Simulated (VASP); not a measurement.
# CaO (Lime): excitons from the Bethe-Salpeter equation

Aim: the optical spectrum of CaO (Lime) with the electron-hole interaction. The cell is of the rock-salt type, one of the forms listed for this formula. The start is a cell from a database of measured crystal structures.

Main program and level: VASP 6.6.1; PBE; plane waves and PAW (Ca_sv_GW, O_GW), in the first sound run; inputs show where later runs differ.

This is a report of a sequence of runs, with most program output left out.

## 1. The starting structure

It takes space group Fm-3m (No. 225, cubic). The conventional cell has a = 4.813 Å, b = 4.813 Å, c = 4.813 Å, α = 90.00°, β = 90.00°, γ = 90.00°. Nearest to Ca lie 6 O at 2.41 Å. Nearest to O lie 6 Ca at 2.41 Å. Farther neighbours and most contacts between anions are not listed.

As a file:

```
Ca O
1.0
     0.00000    2.40650    2.40650
     2.40650    0.00000    2.40650
     2.40650    2.40650    0.00000
Ca O
1 1
Direct
  0.00000 0.00000 0.00000
  0.50000 0.50000 0.50000
```

## 2. Ground state

The orbitals come from a self-consistent PBE run with a tight EDIFF and a narrow smearing. KPOINTS_OPT adds the bands along a path, which shows whether the mesh holds the band edges.

INCAR

```
SYSTEM = CaO
PREC = Accurate
ENCUT = 440
EDIFF = 1E-08
NELM = 100
ISMEAR = 0
SIGMA = 0.01
LREAL = .FALSE.
ALGO = Normal
GGA = PE
NBANDS = 14
LORBIT = 11
LWAVE = .TRUE.
LCHARG = .FALSE.
KPAR = 8
```

POSCAR

```
CaO
1.0
    0.0000000000      2.4065000000      2.4065000000
    2.4065000000      0.0000000000      2.4065000000
    2.4065000000      2.4065000000      0.0000000000
Ca O
1 1
Direct
    0.0000000000      0.0000000000      0.0000000000
    0.5000000000      0.5000000000      0.5000000000
```

KPOINTS

```
Automatic mesh
0
Gamma
10 10 10
0 0 0
```

KPOINTS_OPT

```
Line mode
12
Line-mode
Reciprocal
  0.00000000   0.00000000   0.00000000 GAMMA
  0.50000000   0.00000000   0.50000000 X

  0.50000000   0.00000000   0.50000000 X
  0.50000000   0.25000000   0.75000000 W

  0.50000000   0.25000000   0.75000000 W
  0.37500000   0.37500000   0.75000000 K

  0.37500000   0.37500000   0.75000000 K
  0.00000000   0.00000000   0.00000000 GAMMA

  0.00000000   0.00000000   0.00000000 GAMMA
  0.50000000   0.50000000   0.50000000 L

  0.50000000   0.50000000   0.50000000 L
  0.62500000   0.25000000   0.62500000 U

  0.62500000   0.25000000   0.62500000 U
  0.50000000   0.25000000   0.75000000 W

  0.50000000   0.25000000   0.75000000 W
  0.50000000   0.50000000   0.50000000 L

  0.50000000   0.50000000   0.50000000 L
  0.37500000   0.37500000   0.75000000 K

  0.62500000   0.25000000   0.62500000 U
  0.50000000   0.00000000   0.50000000 X
```

PAW data sets: Ca_sv_GW and O_GW (PBE family, release 64).

The run is started by

```bash
mpirun -np 8 vasp_std
```

Wall time 4.8 s (8 MPI ranks of Intel Xeon 6975P-C (Granite Rapids), shared host); peak memory 1.2 GiB.

This step gave:

```yaml
free_energy_toten: -17.77 eV
fermi_energy: 4.684 eV
pressure: -1.763 GPa
least_gap_on_mesh_and_path: 3.654 eV
least_direct_gap_on_mesh_and_path: 4.034 eV
```

The highest empty bands on the path are converged less tightly, to about 0.1 eV. Electronic bands along the path, in eV, zero at the valence-band top; v1 is the highest filled band, c1 the lowest empty one:

```tsv
point	v3	v2	v1	c1	c2	c3	c4
Γ	0.00	0.00	0.00	4.70	6.23	6.23	6.23
0.45 of the way	-1.58	-0.27	-0.27	4.89	6.38	7.81	7.81
X	-1.31	-0.38	-0.38	3.65	8.02	8.87	9.51
0.45 of the way	-1.27	-0.78	-0.62	4.35	8.23	8.45	9.31
W	-1.27	-1.07	-1.07	6.31	6.31	8.36	9.51
0.45 of the way	-1.30	-1.17	-0.89	5.52	7.24	8.42	9.37
K	-1.33	-1.22	-0.78	5.14	7.97	8.53	9.02
0.45 of the way	-1.91	-0.99	-0.64	6.18	7.17	7.36	8.15
Γ	0.00	0.00	0.00	4.70	6.23	6.23	6.23
0.45 of the way	-1.34	-0.57	-0.57	6.19	6.57	7.03	7.03
L	-2.61	-1.18	-1.18	7.04	8.34	8.34	8.45
0.45 of the way	-2.23	-1.15	-1.07	6.67	7.32	8.49	9.06
U	-1.33	-1.22	-0.78	5.14	7.97	8.53	9.02
0.45 of the way	-1.31	-1.19	-0.86	5.41	7.42	8.45	9.31
W	-1.27	-1.07	-1.07	6.31	6.31	8.36	9.51
0.45 of the way	-1.95	-1.11	-1.03	6.68	6.72	8.82	8.84
L	-2.61	-1.18	-1.18	7.04	8.34	8.34	8.45
0.45 of the way	-2.23	-1.15	-1.07	6.67	7.32	8.49	9.06
K	-1.33	-1.22	-0.78	5.14	7.97	8.53	9.02
jump to U	-1.33	-1.22	-0.78	5.14	7.97	8.53	9.02
0.45 of the way	-1.29	-0.75	-0.52	4.16	8.24	8.83	9.17
X	-1.31	-0.38	-0.38	3.65	8.02	8.87	9.51
```

Of the projections kept (Ca, O), the largest for each band there; the rest of the weight can lie on other orbitals:

```tsv
point	v3	v2	v1	c1	c2	c3	c4
Γ	O 0.99	O 0.99	O 0.99	Ca 0.78	Ca 1.00	Ca 1.00	Ca 1.00
X	O 0.88	O 0.96	O 0.96	Ca 1.00	Ca 0.89	Ca 1.00	Ca 1.00
W	O 0.82	O 0.88	O 0.88	Ca 0.82	Ca 0.82	Ca 0.92	Ca 1.00
K	O 0.82	O 0.87	O 0.89	Ca 0.86	Ca 0.81	Ca 0.89	Ca 1.00
Γ	O 0.99	O 0.99	O 0.99	Ca 0.78	Ca 1.00	Ca 1.00	Ca 1.00
L	O 0.67	O 0.83	O 0.83	Ca 0.68	Ca 0.93	Ca 0.93	Ca 0.64
```

The cell has a gap of 3.65 eV on mesh and path.

## 3. Empty bands

The next step needs empty bands that the ground-state run didn't converge, so the Hamiltonian is diagonalised exactly for NBANDS bands, in a single step. LOPTICS writes the k-derivatives of the orbitals (WAVEDER), which give the long-wavelength limit of the screening.

INCAR

```
SYSTEM = CaO
PREC = Accurate
ENCUT = 440
ISMEAR = 0
SIGMA = 0.01
LREAL = .FALSE.
GGA = PE
NBANDS = 64
ALGO = Exact
NELM = 1
LWAVE = .TRUE.
LCHARG = .FALSE.
LOPTICS = .TRUE.
NEDOS = 1000
CSHIFT = 0.1
```

POSCAR is that of step 2.

KPOINTS is that of step 2.

The run is started by

```bash
mpirun -np 8 vasp_std
```

The job ended after 6.6 s (8 MPI ranks; peak memory 1.3 GiB).

The gap is read at the computed k points alone, so it is an upper bound if they miss the band edges.

Numbers from this step:

* gap on the k-mesh: 3.654 eV
* least direct gap on the k-mesh: 4.034 eV

WAVECAR now holds 64 bands for 16 electrons. Its independent-particle dielectric tensor has xx, yy, zz = 3.9, 3.9, 3.9 on this mesh, which isn't tested for convergence in mesh or bands and lacks local fields.

## 4. G0W0

This step: G0W0 on PBE; plane waves and PAW (Ca_sv_GW, O_GW) (VASP 6.6.1).

G0W0 keeps orbitals and screening fixed and shifts each of the lowest NBANDSGW levels once. LWAVE keeps the quasiparticle levels in WAVECAR, and the W files hold the screened interaction for the next step.

INCAR

```
SYSTEM = CaO
PREC = Accurate
ENCUT = 440
ISMEAR = 0
SIGMA = 0.01
LREAL = .FALSE.
GGA = PE
NBANDS = 64
ALGO = EVGW0
NELMGW = 1
ENCUTGW = 100
NOMEGA = 48
PRECFOCK = Fast
NBANDSGW = 16
LWAVE = .TRUE.
LCHARG = .FALSE.
```

POSCAR is that of step 3.

KPOINTS is that of step 3.

The run is started by

```bash
mpirun -np 8 vasp_std
```

Run time: 5.8 min. Hardware: 8 MPI ranks; peak memory 3.7 GiB; 45 min of CPU time.

Numbers from this step:

| Quantity | Value |
| --- | --- |
| quasiparticle gap on the mesh | 5.760 eV |
| smallest direct quasiparticle gap on the mesh | 6.093 eV |
| gap of the starting orbitals on the mesh | 3.654 eV |

GW takes the gap from 3.654 to 5.760 eV. The value holds for 64 bands, ENCUTGW = 100 eV and this mesh, and isn't shown to be converged in them.

## 5. BSE, Tamm-Dancoff

This step: BSE on G0W0 on PBE; plane waves and PAW (Ca_sv_GW, O_GW) (VASP 6.6.1).

The Bethe-Salpeter equation adds the screened attraction of electron and hole to the quasiparticle pairs; ANTIRES = 0 leaves out the coupling to antiresonant pairs.

INCAR

```
SYSTEM = CaO
PREC = Accurate
ENCUT = 440
ISMEAR = 0
SIGMA = 0.01
LREAL = .FALSE.
GGA = PE
NBANDS = 64
ALGO = BSE
NBANDSO = 3
NBANDSV = 4
OMEGAMAX = 25
NEDOS = 1000
CSHIFT = 0.1
PRECFOCK = Fast
LWAVE = .FALSE.
LCHARG = .FALSE.
ENCUTGW = 100
ANTIRES = 0
```

POSCAR is that of step 4.

KPOINTS is that of step 4.

The run is started by

```bash
mpirun -np 8 vasp_std
```

The job ended after 6.2 min (8 MPI ranks; peak memory 9.8 GiB).

Numbers from this step:

```yaml
lowest_excitation: 5.672 eV
direct_gap_less_the_lowest_excitation: 0.4212 eV
```

The imaginary dielectric function, xx has structure finer than the step of the table below, so its rows give means over 1 eV, whole bins alone (the curve runs from 0 to 25 eV). Peaks (eV: height): 5.8: 7.06, 6.2: 6.64, 7.2: 5.51, 7.9: 3.54, 8.3: 4.17, 9.6: 3.44, 11.4: 2.96.

From 3 filled and 4 empty bands alone, without any pair above OMEGAMAX = 25 eV, so strength is missing wherever others contribute; lines are broadened by CSHIFT, which also makes the tail under the first line. The imaginary dielectric function, xx by photon energy; means over each step:

```tsv
photon energy (eV)	imaginary dielectric function, xx
1	0.00669
2	0.0155
3	0.0308
4	0.0698
5	0.386
6	4.63
7	3.44
8	3.05
9	2.35
10	2.22
11	2.04
12	2.18
13	0.638
14	0.143
15	0.0294
16	0.0168
17	0.0115
18	0.00838
19	0.00643
20	0.00508
21	0.00412
22	0.00339
23	0.00283
24	0.00240
```

Some of the lowest 40 states alone, with states under 2.5 meV apart joined, scaled to the strongest line shown. Exciton lines, with heights relative to the strongest:

```tsv
position (eV)	lines merged	oscillator strength
5.672	3	39
5.745	3	0.0
5.750	3	100
5.988	3	0.0
5.990	3	57
6.044	6	0.0
6.162	3	89
6.210	3	0.0
6.214	3	20
6.277	3	0.0
6.280	2	0.0
6.282	1	0.0
```

The lowest excitation lies at 5.672 eV, -421 meV against the direct gap of these orbitals. No second mesh in this session tests these energies, peaks and heights.

## 6. Independent quasiparticles

This step: BSE on G0W0 on PBE, independent quasiparticles; plane waves and PAW (Ca_sv_GW, O_GW) (VASP 6.6.1).

With LADDER and LHARTREE off the pairs don't interact at all, so the lowest line must equal the direct gap.

Edit INCAR of step 5 so:

```diff
@@ -19 +19,3 @@
 ANTIRES = 0
+LADDER = .FALSE.
+LHARTREE = .FALSE.
```

POSCAR is that of step 5.

KPOINTS is that of step 5.

The run is started by

```bash
mpirun -np 8 vasp_std
```

Elapsed: 3.4 min, on 8 MPI ranks; peak memory 9.6 GiB; 27 min of CPU time.

Numbers from this step:

| Property | Result |
| --- | --- |
| lowest excitation | 6.093 eV |

The imaginary dielectric function, xx has structure finer than the step of the table below, so its rows give means over 1 eV, whole bins alone (the curve runs from 0 to 25 eV). Peaks (eV: height): 7.9: 3.30, 8.5: 3.05, 9.3: 3.48, 10.3: 3.61, 10.7: 3.48, 11.3: 3.72, 12.8: 4.84.

From 3 filled and 4 empty bands alone, without any pair above OMEGAMAX = 25 eV, so strength is missing wherever others contribute; lines are broadened by CSHIFT, which also makes the tail under the first line. The imaginary dielectric function, xx by photon energy; means over each step:

photon energy (eV), imaginary dielectric function, xx and a bar:
```
        1       0.00 
        2       0.01 
        3       0.01 
        4       0.02 
        5       0.05 
        6       0.37 ###
        7       1.90 ###############
        8       2.55 ###################
        9       3.02 #######################
       10       2.75 #####################
       11       3.14 ########################
       12       2.09 ################
       13       3.92 ##############################
       14       1.16 #########
       15       0.21 ##
       16       0.04 
       17       0.02 
       18       0.02 
       19       0.01 
       20       0.01 
       21       0.01 
       22       0.01 
       23       0.00 
       24       0.00
```

The lowest excitation lies at 6.093 eV, +421 meV against the Tamm-Dancoff singlet. No second mesh in this session tests these energies, peaks and heights.

## 7. Summary

This step: BSE on G0W0 on PBE; plane waves and PAW (VASP 6.6.1).

Derived from the runs above.

Cost is wall time times ranks on a shared host, for this step alone, without the steps before it. Excitations by level:

```tsv
level	first excitation (eV)	cost (core minutes)
BSE, Tamm-Dancoff	5.672	49.88
independent quasiparticles	6.093	26.93
```

## 8. Outcome

| Item | Value |
| --- | --- |
| BSE, Tamm-Dancoff | lowest vertical excitation 5.672 eV; direct gap 6.093 eV |
| independent quasiparticles | lowest vertical excitation 6.093 eV; direct gap 6.093 eV |

The Bethe-Salpeter equation puts the lowest vertical singlet excitation at 5.672 eV, 0.42 eV below the direct gap of 6.093 eV; the states within 10 meV of it carry 39 % of the strength of the strongest such group among the lowest 40 states. Attraction and local fields together move the centre of weight of eps2 xx over the computed range by -1.90 eV against the run of independent quasiparticles. The spectra were run on one mesh, so the distance from the gap isn't shown to be converged; coarse meshes tend to overstate it. Bands, response cutoff and mesh of the GW step weren't tested in this session. Only vertical pairs enter; the least gap on the mesh is indirect, 5.760 eV, and its phonon-assisted absorption is absent. Only the bands set by NBANDSO and NBANDSV form pairs, and any pair above OMEGAMAX = 25 eV is dropped, so the spectrum is that of this window; the window can cut degenerate bands. Not tabulated here, as repeats of values shown or as unfit to read for their mesh, reference level or band range: eps2 curves (empty bands); eps1 curves and static values (BSE, empty bands, independent quasiparticles); line lists of runs without attraction (independent quasiparticles).

## Correction: the frequency grid was too coarse

The frequency grid of the run of step 4 drew no warning, which doesn't mean that it is fine enough. The input set NOMEGA = 48 and nothing else about the grid, which reaches 321 eV with a spacing of 1.20 eV near 10 eV. A coarse grid also brings a wide broadening, because the default CSHIFT goes as OMEGAMAX/NOMEGA, and that shifts the quasiparticle levels.

The cure is more frequencies, with the end of the grid's dense part (OMEGAMAX) set by hand. CSHIFT is fixed as well, or the broadening would change with every grid. After a fresh ground state and empty bands, the GW step runs with these changes:

```diff
-NOMEGA = 48
+NOMEGA = 384
+MAXMEM = 1400
+OMEGAMAX = 30
+CSHIFT = 0.2
```

MAXMEM only caps each rank's memory. The series that tests it:

| run | NOMEGA | OMEGAMAX (eV) | CSHIFT (eV) | spacing near 10 eV (eV) | gap (eV) | wall time |
| --- | --- | --- | --- | --- | --- | --- |
| first run | 48 | default | default | 1.20 | 5.760 | 5.8 min |
| the same again | 48 | default | default | 1.20 | 5.760 | 8.3 min |
| test | 192 | 30 | 0.4 | 0.30 | 5.734 | 9.7 min |
| test | 192 | 30 | 0.2 | 0.30 | 5.723 | 24 min |
| rerun | 384 | 30 | 0.2 | 0.15 | 5.722 | 14 min |

Doubling the grid from 192 to 384 points moves the gap by 1 meV. Halving the broadening from 0.4 to 0.2 eV moves it by 11 meV. The rerun is thus converged in the frequency integration to about 0.02 eV. The first run was on 8 MPI ranks of Intel Xeon 6975P-C (Granite Rapids), shared host. The new runs used another build of VASP 6.6.1, on 16 MPI ranks of AMD EPYC (Zen 4) in a virtual machine, shared host.

The Bethe-Salpeter steps read the quasiparticle levels and the screening, so they were run again on the new ones:

| step | lowest excitation, first (eV) | rerun (eV) | below the direct gap, first (eV) | below it, rerun (eV) | wall time |
| --- | --- | --- | --- | --- | --- |
| BSE, Tamm-Dancoff | 5.672 | 5.634 | 0.421 | 0.421 | 6.2 min → 7.3 min |
| independent quasiparticles | 6.093 | 6.055 | 0.000 | 0.000 | 3.4 min → 4.3 min |

The quasiparticle gap on this mesh is 5.72 eV, not 5.76 eV: the first grid put it 0.04 eV too high. The GW correction to the starting gap is +2.07 eV in place of +2.11 eV. The smallest direct gap goes from 6.09 to 6.06 eV. Any other number above that rests on the quasiparticle levels is still that of the coarse grid. The reruns keep the bands, response cutoff and k mesh of the first, so they say nothing about convergence in those.

[Lines on the potential files, build, host, timing and source positions are cut from VASP's logs without a mark.]

[Logs are printed without paths, hosts, clocks, repeated set-up lines and the standing remarks that a program may print on its own settings, such as how far it seeks lower states.]

[Hosts, paths, dates, database ids (printed as entryN), source tags and the programs' standing remarks are cut or masked in the printed files.]

[Pressures printed for these runs are not shown converged in the cutoff: they can be off by several GPa and have the wrong sign.]
